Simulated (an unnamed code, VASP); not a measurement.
## LaBi: VASP beside the unnamed code

One calculation is typed for both programs; each brings its own data sets. How far apart do they land? The cell is taken from a series of runs on this material, whose earlier steps may have relaxed, scaled, displaced or heated it; both programs get it as it stands.

Program: the unnamed code. Level of theory: plane waves, with VASP 6.6.1 beside it; PBE. Results are calculated unless marked as measured.

### Step 1. Starting point

The cell holds 2 atoms: 1 La and 1 Bi. Its edges and angles: a = 5.405 Å, b = 5.405 Å, c = 23.200 Å, α = 90.0°, β = 90.0°, γ = 120.0°. Vacuum lies along c.

### Step 2. The unnamed code: G0W0 gap, PBE

The unnamed code runs on its default PAW (the set named soft_2) files.

Quasiparticle shifts depend on high empty states and on the cores, so they are the hardest test of two PAW sets.

Contents of input.yaml:

```yaml
crystal:
  lattice:
    - [5.4052815204, 0.0, 0.0]
    - [-2.7026407602, 4.6811111113, 0.0]
    - [0.0, 0.0, 23.2]
  atoms:
    - { symbol: La, position: [0.3333333333, 0.6666666667, 0.4995783289] }
    - { symbol: Bi, position: [0.6666666667, 0.3333333333, 0.5004216711] }
  periodic: [true, true, false]
kpoints:
  mp_grid: { grid: [3, 3, 1] }
hamiltonian:
  xc: pbe
scf:
  occupations: { method: fixed }
  convergence: { dr2_threshold: 1.0e-10 }
gw:
  n_empty_bands: 780
  ecut_chi: 70.0
  qp_bands: [v2, c2]
  qp_kpoints: band_edges
  screening: { model: contour_deformation }
```

Command:

```
$ dft run input.yaml --threads 4 --pin off --max-ram 13824MiB --backend cpu --events-out ev --progress --plain --runs-dir out
```

Numbers of over 12 decimals in the logs are rounded to 6 here.

The log of the run:

```text
Engine: dft, aarch64-unknown-linux-gnu
Pseudopotentials: kind: paw
Pseudopotential: La, paw, valence charge 11, recommended cutoff 420 eV (normal), La.paw
Pseudopotential: Bi, paw, valence charge 15, recommended cutoff 420 eV (normal), Bi.paw
Functional definition: PBE
[... 14 lines left out ...]
PAW one-centre angular grid: Bi, 590 points (default); XC on 64 Gauss nodes
Initial density: superposition of atomic densities (neutral atoms: chi_scale 0, normalization atom), corrected by the library's trained network
Initial wavefunctions: pseudopotential atomic-orbital guess
Functional: x = pbe(κ = 0.804, μ = 0.219515), c = pbe(β = 0.066725)
SCF iter   1: F=—  HF=-18646.608310 eV  |F-HF|=—  |Δ(HF+E_count)|=         —  Δρ=1.25e-3  dr2=1.65e-2  ethr=1.77e-3  ⟨swp⟩=6.3  Hψ=258  notcnv=0  defer=4
preconditioner: auto → Resta (q_TF=auto, 1.623 Å⁻¹)  ε∞=3.5  [insulator: Δε(μ)=1.328 eV  Ē_g=2.362 eV  n_scr=52 (ndim 8)  ℏωp=3.8 eV  f_vac=0.768  ε∞_Penn≈3.5  vacuum switching on, ρ_ref=4.0e-4 e/Å³]
SCF iter   2: F=—  HF=-18646.608409 eV  |F-HF|=—  |Δ(HF+E_count)|=   9.85e-5  Δρ=5.91e-4  dr2=3.21e-3  ethr=6.33e-5  ⟨swp⟩=4.3  Hψ=151  notcnv=0  defer=5
SCF iter   3: F=—  HF=-18646.609286 eV  |F-HF|=—  |Δ(HF+E_count)|=   8.77e-4  Δρ=2.87e-4  dr2=1.15e-3  ethr=1.23e-5  ⟨swp⟩=4.7  Hψ=98  notcnv=0  defer=5
SCF iter   4: F=—  HF=-18646.610146 eV  |F-HF|=—  |Δ(HF+E_count)|=   8.61e-4  Δρ=6.26e-5  dr2=6.85e-5  ethr=4.43e-6  ⟨swp⟩=4.3  Hψ=100  notcnv=0  defer=5
SCF iter   5: F=—  HF=-18646.610171 eV  |F-HF|=—  |Δ(HF+E_count)|=   2.45e-5  Δρ=2.17e-5  dr2=7.24e-6  ethr=2.63e-7  ⟨swp⟩=3.3  Hψ=101  notcnv=0  defer=4
SCF iter   6: F=—  HF=-18646.610167 eV  |F-HF|=—  |Δ(HF+E_count)|=   3.46e-6  Δρ=7.25e-6  dr2=6.85e-7  ethr=2.79e-8  ⟨swp⟩=3.0  Hψ=94  notcnv=0  defer=1
SCF iter   7: F=—  HF=-18646.610167 eV  |F-HF|=—  |Δ(HF+E_count)|=   9.36e-8  Δρ=2.55e-6  dr2=2.14e-7  ethr=2.64e-9  ⟨swp⟩=3.3  Hψ=108  notcnv=0  defer=4
SCF iter   8: F=—  HF=-18646.610167 eV  |F-HF|=—  |Δ(HF+E_count)|=   1.45e-8  Δρ=1.28e-6  dr2=1.72e-8  ethr=8.24e-10  ⟨swp⟩=3.3  Hψ=102  notcnv=0  defer=4
SCF iter   9: F=—  HF=-18646.610167 eV  |F-HF|=—  |Δ(HF+E_count)|=  4.07e-10  Δρ=2.91e-7  dr2=7.33e-10  ethr=6.60e-11  ⟨swp⟩=2.3  Hψ=90  notcnv=0  defer=5
SCF iter  10: F=-18646.610167 eV  HF=-18646.610167 eV  |F-HF|=6.18e-11  |Δ(HF+E_count)|=  7.24e-10  Δρ=6.46e-8  dr2=2.87e-11  ethr=1.00e-12  ⟨swp⟩=10.7  Hψ=296  notcnv=0
SCF 1 converged in 10 iterations: F = -18646.610167 eV  dr2 = 2.87e-11
  greatest PAW one-centre occupation: 0.986 electrons in one spin orbital (limit 2), on the Bi atom at site 1 (counted from 0), in its partial waves of l = 2
NSCF: frozen V_eff on 3 k-points
G₀W₀ screening: q 1/3
[... further progress lines ...]
NSCF: frozen V_eff on 1 k-points
SCF converged after 10 iterations
Free energy (F): -18646.610167 eV
Harris-Foulkes:  -18646.610167 eV  (|F-HF|=6.18e-11)
Internal energy: -18646.610167 eV  (E = F + TS)
E sigma→0 (E₀):  -18646.610167 eV
Fermi energy:    -4.022483 eV
--- Per-component energies (eV) ---
  E_band       = -500.884748
  E_kinetic    = 493.373880
  E_local      = -14621.486398  (includes V_loc(G=0)·N_el)
  E_nonlocal   = 654.242284
  E_hartree    = 6806.082765
  E_xc         = -287.585310
  E_vxc        = -287.924513  (∫ρ·V_xc dr)
  E_paw        = -16081.284091  (= ΣΔE_a)
  E_vpaw       = -351.254866  (= ΣTr[D̂ρ^β])
  E_aug_tail   = -0.000436  (compensation charges beyond the density's cutoff)
  E_ewald      = 4390.047138
  E_smearing   = -0.000000  (= −TS)
  E_closure    = -0.000000  (closes the sum)
  Σ components = -18646.610167   (vs F -18646.610167, Δ=0.00e0)
--- Band table (eV) ---
  k-point 0: bands = [... 9 lower, -13.1875, -4.9737, -4.9737, -4.1501, -2.7383, -2.3093, -2.3093, -2.3022]
  k-point 1: bands = [... 9 lower, -12.9138, -5.1930, -4.3878, -4.3180, -2.3639, -2.3492, -2.3270, -2.3041]
  k-point 2: bands = [... 9 lower, -12.7728, -5.0062, -4.4441, -4.0225, -2.4400, -2.4205, -2.3427, -2.3244]
--- G₀W₀: contour deformation, 7 samples at zero and on the imaginary axis and 1 off it, 9 q-points, 780 empty bands' worth ---
  eigenvalues of the whole cell's RPA ε∞ on this k-mesh (on a slab, of 1 + 4πα/V) = 1.1556, 2.4349, 2.4349; static W/v taken at q = 0 is 0.603054
  gw.qp_kpoints: band_edges: 3 of 3 stored k-points solved, in 1 pass; an edge of the gap read off the rows below is read off those points alone
  `?` marks the rows in doubt; gw_qp.tsv's column doubts and the gw_qp event give each row's grounds
    ik  band        ε_KS         Σx   Σc(E_QP)       V_xc       Z   E_QP_lin       E_QP  E_QP is
     0    12     -4.9737   -14.2554     1.3120   -12.3090  0.6676    -5.6402    -5.6081  root
     0    13     -4.1501   -11.6361     0.6972   -10.2487  0.7066    -4.8639    -4.8402  root
     0    14     -2.7383    -5.3828    -4.0298   -10.1633  0.6966    -1.9491    -1.9875  root
     0    15     -2.3093   -20.0694   -12.0727   -33.9252  0.4914     0.4630    -0.5261  root ?
     1    12     -4.3878   -11.8534     0.6950   -10.4592  0.6934    -5.1135    -5.0869  root
     1    13     -4.3180   -14.6703     0.7870   -13.3369  0.6909    -4.8793    -4.8644  root
     1    14     -2.3639   -11.7251    -7.2356   -20.3981  0.5902    -0.5880    -0.9264  root ?
     1    15     -2.3492   -19.5998   -11.6714   -33.0567  0.4988     0.3853    -0.5638  root ?
     2    12     -4.4441   -12.1120     0.7033   -10.7188  0.6886    -5.1606    -5.1339  root
     2    13     -4.0225   -13.5748     0.8830   -12.0239  0.7085    -4.7120    -4.6905  root
     2    14     -2.4400    -7.8531    -3.9457   -12.5263  0.6766    -1.6773    -1.7125  root
     2    15     -2.4205    -7.9805    -4.1225   -12.8760  0.6706    -1.6049    -1.6475  root
```

Wall time 5 min (4 threads of Arm Neoverse V1, shared host); peak memory 8.5 GiB.

Reading the cycles: dr2 is the Hartree energy of the density residual (eV), the measure of convergence; HF is the Harris–Foulkes estimate of the energy, which meets the free energy F at convergence.

### Step 3. VASP: G0W0 gap, PBE

The same cell, functional and mesh now go to VASP, with its own data sets.

Lines of VASP's logs that name or quote its potential files are left out.

The run reads the wave functions of an earlier VASP run, which isn't shown here.

Contents of INCAR:

```
SYSTEM = LaBi
PREC = Accurate
ENCUT = 330
ISMEAR = 0
SIGMA = 0.01
LREAL = .FALSE.
GGA = PE
NBANDS = 794
LASPH = .TRUE.
ALGO = EVGW0
NELMGW = 1
ENCUTGW = 70
NOMEGA = 64
PRECFOCK = Fast
NBANDSGW = 22
LWAVE = .FALSE.
LCHARG = .FALSE.
```

Contents of POSCAR:

```
LaBi
1.0
    5.4052815204      0.0000000000      0.0000000000
   -2.7026407602      4.6811111113      0.0000000000
    0.0000000000      0.0000000000     23.2000000000
La Bi
1 1
Direct
    0.3333333333      0.6666666667      0.4995783289
    0.6666666667      0.3333333333      0.5004216711
```

Contents of KPOINTS:

```
Automatic mesh
0
Gamma
3 3 1
0 0 0
```

Potentials, in the order of the species: La_GW and Bi_d_GW (PBE family, release 64).

Command:

```
$ export OMP_NUM_THREADS=4
$ mpirun -np 1 vasp_std
```

The log of the run:

```text
[banner, memory and clock lines left out]
running    1 mpi-ranks, on    1 nodes
 distrk:  each k-point on    1 cores,    1 groups
 distr:  one band on    1 cores,    1 groups
 Offloading initialized ...    1 GPUs detected
 POSCAR found type information on POSCAR LaBi
 POSCAR found :  2 types and       2 ions
|                                                                             |
|           W    W    AA    RRRRR   N    N  II  N    N   GGGG   !!!           |
|           W    W   A  A   R    R  NN   N  II  NN   N  G    G  !!!           |
|           W    W  A    A  R    R  N N  N  II  N N  N  G       !!!           |
|           W WW W  AAAAAA  RRRRR   N  N N  II  N  N N  G  GGG   !            |
|           WW  WW  A    A  R   R   N   NN  II  N   NN  G    G                |
|           W    W  A    A  R    R  N    N  II  N    N   GGGG   !!!           |
|                                                                             |
|     The default for ENCUTGWSOFT is different in this version of VASP.       |
|     please manually set ENCUTGWSOFT =70 in the INCAR file.                  |
|                                                                             |

 LDA part: xc-table for (Slater+PW92), standard interpolation
 found WAVECAR, reading the header
 POSCAR, INCAR and KPOINTS ok, starting setup
 FFT: planning ... GRIDC
 FFT: planning ... GRID_SOFT
 FFT: planning ... GRID
 reading WAVECAR
 the WAVECAR file was read successfully
 initial charge from wavefunction

 The Fermi energy was updated, please check that it is located mid-gap
 values below the HOMO (VB) or above the LUMO (CB) will cause erroneous energies
 E-fermi :  -2.2197

 calculate exact exchange contribution
 the WAVEDER file was read successfully
|                                                                             |
|           W    W    AA    RRRRR   N    N  II  N    N   GGGG   !!!           |
|           W    W   A  A   R    R  NN   N  II  NN   N  G    G  !!!           |
|           W    W  A    A  R    R  N N  N  II  N N  N  G       !!!           |
|           W WW W  AAAAAA  RRRRR   N  N N  II  N  N N  G  GGG   !            |
|           WW  WW  A    A  R   R   N   NN  II  N   NN  G    G                |
|           W    W  A    A  R    R  N    N  II  N    N   GGGG   !!!           |
|                                                                             |
|     Automatic setting of frequency mesh for GW failed. Frequency mesh       |
|     properly not suitable for determining QP energies. Consider             |
|     increasing number of kpoints.                                           |
|                                                                             |

energies w=
    0.000    0.000    1.581    0.000    3.158    0.000    4.729    0.000
    6.291    0.000    7.841    0.000    9.377    0.000   10.897    0.000
   12.400    0.000   13.884    0.000   15.349    0.000   16.794    0.000
[... 10 lines left out ...]
   95.271    0.000  100.544    0.000  106.495    0.000  113.268    0.000
  121.058    0.000  130.117    0.000  140.788    0.000  153.547    0.000
  169.073    0.000  188.370    0.000  212.988    0.000  245.448    0.000
 responsefunction array rank=     799
 LDA part: xc-table for (Slater+PW92), standard interpolation

 allocating  64 responsefunctions rank=   799
 shmem allocating  64 responsefunctions rank=   799
 response function shared by NCSHMEM nodes    1
 Doing            64  frequencies on each core in blocks of            64
NQ=   1    0.0000    0.0000    0.0000,
|.........|.........|.........|.........|.........|.........|.........|.........
 performed        301000 updates of chi_q(r,r)
[... 6 lines left out ...]
|.........|.........|.........|.........|.........|.........|.........|.........
 performed       1182000 updates of chi_q(r,r)
 total number of BLAS operations       5750.68 Gflops
 resolving degeneracies of screened two electron integrals

 calculate QP shifts <psi_nk| G(iteration)W_0 |psi_nk>: iteration 1
 entering main loop
```

Hardware: 1 × NVIDIA H100 80GB HBM3 (shared with other runs) with 1 MPI rank × 4 threads of AMD EPYC 7R13 (Zen 3), shared host.

Parts of OUTCAR (step 3):

```text
ion  position               nearest neighbor table
   1  0.333  0.667  0.500-   2 3.12   2 3.12   2 3.12
   2  0.667  0.333  0.500-   1 3.12   1 3.12   1 3.12

  LATTYP: Found a hexagonal cell.
 ALAT       =     5.4052815204
 C/A-ratio  =     4.2920983694

 Subroutine GETGRP returns: Found  6 space group operations
 (whereof  6 operations were pure point group operations)

The static configuration has the point symmetry C_3v.

 Found      3 irreducible k-points:

   k-points           NKPTS =      3   k-points in BZ     NKDIM =      9   number of bands    NBANDS=    794

   dimension x,y,z NGX =    32 NGY =   32 NGZ =  140
   dimension x,y,z NGXF=    64 NGYF=   64 NGZF=  280

   ENCUT  =  330.0 eV  24.25 Ry    4.92 a.u.   8.01  8.01 34.36*2*pi/ulx,y,z

   NELECT =      28.0000    total number of electrons

  energy-cutoff  :      330.00
  volume of cell :      587.02
      direct lattice vectors                 reciprocal lattice vectors
     5.405281520  0.000000000  0.000000000     0.185004240  0.106812248 -0.000000000
    -2.702640760  4.681111111  0.000000000     0.000000000  0.213624496  0.000000000
     0.000000000  0.000000000 23.200000000     0.000000000 -0.000000000  0.043103448

 k-points in reciprocal lattice and weights: Automatic mesh
   0.00000000  0.00000000  0.00000000       0.111
   0.33333333  0.00000000  0.00000000       0.667
   0.33333333  0.33333333  0.00000000       0.222

 E-fermi :  -2.2197

 QP shifts <psi_nk| G(iteration)W_0 |psi_nk>: iteration 1
 for sc-GW calculations column KS-energies equals QP-energies in previous step
 and V_xc(KS)=  KS-energies - (<T + V_ion + V_H > + <T+V_H+V_ion>^1  + <V_x>^1)
 k-point   1 :       0.0000    0.0000    0.0000
  band No.  KS-energies  QP-energies   sigma(KS)   V_xc(KS)     V^pw_x(r,r')   Z            occupation Imag(sigma)
    ...
     11     -12.0415     -14.1066     -15.4131     -12.9788     -18.1846       0.8483       2.0000       1.3500
     12      -3.8104      -5.3047     -12.3594     -10.5816     -12.5281       0.8405       2.0000       0.3904
     13      -3.8104      -5.3047     -12.3594     -10.5816     -12.5281       0.8405       2.0000       0.3904
     14      -2.9880      -4.3447     -10.0815      -8.4874      -9.9295       0.8511       2.0000       0.2335
     15      -1.5778       0.3545      -4.9318      -7.1502      -2.2948       0.8710       0.0000      -0.5690
     16      -1.1579       5.1461      -8.1651     -16.0781      -2.2162       0.7967       0.0000      -1.3252
     17      -1.1579       5.1461      -8.1651     -16.0781      -2.2162       0.7967       0.0000      -1.3252
     18      -1.1501       4.8597      -8.1980     -15.8664      -2.4084       0.7837       0.0000      -1.2735
    ...

 k-point   2 :       0.3333    0.0000    0.0000
  band No.  KS-energies  QP-energies   sigma(KS)   V_xc(KS)     V^pw_x(r,r')   Z            occupation Imag(sigma)
    ...
     11     -11.7688     -13.7485     -15.6124     -13.2582     -18.2231       0.8409       2.0000       1.2470
     12      -4.0306      -5.5755     -11.5990      -9.7736     -11.7908       0.8463       2.0000       0.3906
     13      -3.2249      -4.6325     -10.5791      -8.9178     -10.3543       0.8473       2.0000       0.2473
     14      -3.1558      -4.3614     -12.4263     -10.9853     -12.3175       0.8367       2.0000       0.2693
     15      -1.2068       2.8634      -6.8063     -11.7296      -2.5366       0.8267       0.0000      -0.9496
     16      -1.1974       4.9448      -8.1021     -15.8057      -2.3259       0.7973       0.0000      -1.2793
     17      -1.1739       4.4270      -7.9353     -14.9399      -2.5095       0.7996       0.0000      -1.1958
     18      -1.1527       5.1916      -8.1559     -16.0131      -2.2358       0.8074       0.0000      -1.3179
    ...

 k-point   3 :       0.3333    0.3333    0.0000
  band No.  KS-energies  QP-energies   sigma(KS)   V_xc(KS)     V^pw_x(r,r')   Z            occupation Imag(sigma)
    ...
     11     -11.6282     -13.5689     -15.7203     -13.4063     -18.2527       0.8386       2.0000       1.2008
     12      -3.8444      -5.1911     -11.9793     -10.3800     -12.0347       0.8421       2.0000       0.3507
     13      -3.2811      -4.6998     -10.8293      -9.1599     -10.5909       0.8499       2.0000       0.2577
     14      -2.8615      -4.1861     -11.3900      -9.8227     -11.3798       0.8452       2.0000       0.2443
     15      -1.2750       0.6460      -7.5298      -9.7942      -4.9830       0.8483       0.0000      -0.5040
     16      -1.2563       0.7538      -7.4240      -9.7966      -4.7736       0.8472       0.0000      -0.5359
     17      -1.1914       5.2108      -8.1532     -16.0929      -2.2408       0.8063       0.0000      -1.3134
     18      -1.1729       5.0558      -8.1158     -15.9600      -2.2182       0.7940       0.0000      -1.3117
    ...
```

### Step 4. Comparison

Known differences besides the potentials themselves: fixed occupations in the unnamed code, narrow Gaussian smearing in VASP; the unnamed code cuts the interaction across the vacuum, VASP repeats the sheet without a dipole correction; the data sets hold 26 valence electrons in the unnamed code (on its default PAW (the set named soft_2) files) and 28 in VASP; the cutoff is 420 eV in the unnamed code and 330 eV in VASP; the unnamed code integrates over frequency by contour deformation, VASP on a grid of NOMEGA points; the unnamed code's G0W0 levels solve the quasiparticle equation, VASP's are linearised. Total energies have different zeros and are not compared.

Compared:

| quantity | unnamed code | VASP | difference |
| --- | --- | --- | --- |
| G0W0 gap on the mesh (eV) | 2.70 | 4.54 | -1.84 |
| Kohn-Sham gap under it (eV) | 1.28 | 1.28 | 0.00 |

VASP's log warns that its frequency grid doesn't suit quasiparticle energies on this mesh. Where the cell holds vacuum, a pressure given here is an average over it and none of the material.

### Step 5. Results

- difference in G0W0 gap on the mesh (G0W0 gap, PBE): -1.8 eV

**Reading.** The difference in G0W0 gap on the mesh is -1.8 eV (G0W0 gap, PBE). The data sets hold unlike numbers of valence electrons (26 in the unnamed code and 28 in VASP), so part of the differences may come from the potentials. What causes the difference of the G0W0 gap, PBE pair stays open here. How closely two codes agree says nothing of how well the functional describes the real material.

### A fault in the set-up: too few frequencies

The log of VASP's run of step 3 holds a warning that should have been acted on:

```text
|     Automatic setting of frequency mesh for GW failed. Frequency mesh       |
|     properly not suitable for determining QP energies. Consider             |
|     increasing number of kpoints.                                           |
```

The input set NOMEGA = 64 and nothing else about the grid, which reaches 245 eV with a spacing of 1.52 eV near 10 eV. Its first step, 1.58 eV, is too large beside a starting gap of 1.28 eV. The warning suggests more k points, but the grid itself can be refined on the same mesh. A coarse grid also brings a wide broadening, because the default CSHIFT goes as OMEGAMAX/NOMEGA, and that shifts the quasiparticle levels.

The rerun takes more frequencies, sets the end of the grid's dense part (OMEGAMAX), and fixes CSHIFT so that grid and broadening can be tested one at a time. After a fresh ground state and empty bands, the GW step runs with these changes:

```diff
-NBANDS = 794
+NBANDS = 798
-NOMEGA = 64
+NOMEGA = 384
+MAXMEM = 1400
+OMEGAMAX = 30
+CSHIFT = 0.2
```

MAXMEM only caps each rank's memory. NBANDS is rounded up to a multiple of the ranks. Started by `mpirun -np 21 vasp_std`, it gives these band edges in OUTCAR:

```text
 k-point   3 :       0.3333    0.3333    0.0000
  band No.  KS-energies  QP-energies   sigma(KS)   V_xc(KS)     V^pw_x(r,r')   Z            occupation Imag(sigma)
    ...
     14      -2.8615      -3.7466     -11.0095      -9.8227     -11.3798       0.7458       2.0000       0.0325
    ...
 k-point   1 :       0.0000    0.0000    0.0000
  band No.  KS-energies  QP-energies   sigma(KS)   V_xc(KS)     V^pw_x(r,r')   Z            occupation Imag(sigma)
    ...
     15      -1.5778      -0.6116      -5.7997      -7.1502      -2.2948       0.7154       0.0000      -0.0741
```

All runs of the test:

| run | NOMEGA | OMEGAMAX (eV) | CSHIFT (eV) | spacing near 10 eV (eV) | grid warning | gap (eV) |
| --- | --- | --- | --- | --- | --- | --- |
| first run | 64 | default | default | 1.52 | yes | 4.541 |
| the same again | 64 | default | default | 1.52 | yes | 4.541 |
| test | 192 | 30 | 0.4 | 0.30 | no | 3.190 |
| test | 192 | 30 | 0.2 | 0.30 | no | 3.134 |
| rerun | 384 | 30 | 0.2 | 0.15 | no | 3.135 |
| test | 384 | 30 | 0.1 | 0.15 | no | 3.125 |

Doubling the grid from 192 to 384 points moves the gap by 1 meV, and the warning is gone. Halving the broadening from 0.4 to 0.2 eV moves it by 56 meV, and halving it again by 10 meV. So the frequency integration is now good to about 0.03 eV. The first run was on 1 × NVIDIA H100 80GB HBM3 (shared with other runs) with 1 MPI rank × 4 threads of AMD EPYC 7R13 (Zen 3), shared host. The new runs used another build of VASP 6.6.1, on 21 MPI ranks of AMD EPYC (Zen 4) in a virtual machine, shared host.

The quasiparticle gap on this mesh is 3.13 eV, not 4.54 eV: the first grid put it 1.41 eV (45 %) too high. The GW correction to the starting gap is +1.85 eV in place of +3.26 eV. The smallest direct gap goes from 4.70 to 3.27 eV. Any other number that rests on VASP's first quasiparticle levels is still that of the coarse grid. The reruns keep the bands, response cutoff and k mesh of the first, so they say nothing about convergence in those.

Beside the unnamed code, whose run is unchanged:

| quantity (eV) | unnamed code | VASP, first | VASP, rerun | difference, first | difference, rerun |
| --- | --- | --- | --- | --- | --- |
| G0W0 gap | 2.70 | 4.54 | 3.13 | -1.84 | -0.43 |

The two programs' G0W0 gaps were 1.84 eV apart, and now are 0.43 eV apart. Most of the first difference came from VASP's frequency grid.

[Lines on the potential files, build, host, timing and source positions are cut from VASP's logs without a mark.]

[Logs are printed without paths, hosts, clocks, repeated set-up lines and the standing remarks that a program may print on its own settings, such as how far it seeks lower states.]

[Hosts, paths, dates, database ids (printed as entryN), source tags and the programs' standing remarks are cut or masked in the printed files.]

[VASP runs that did not converge can be left out without a line of their own.]
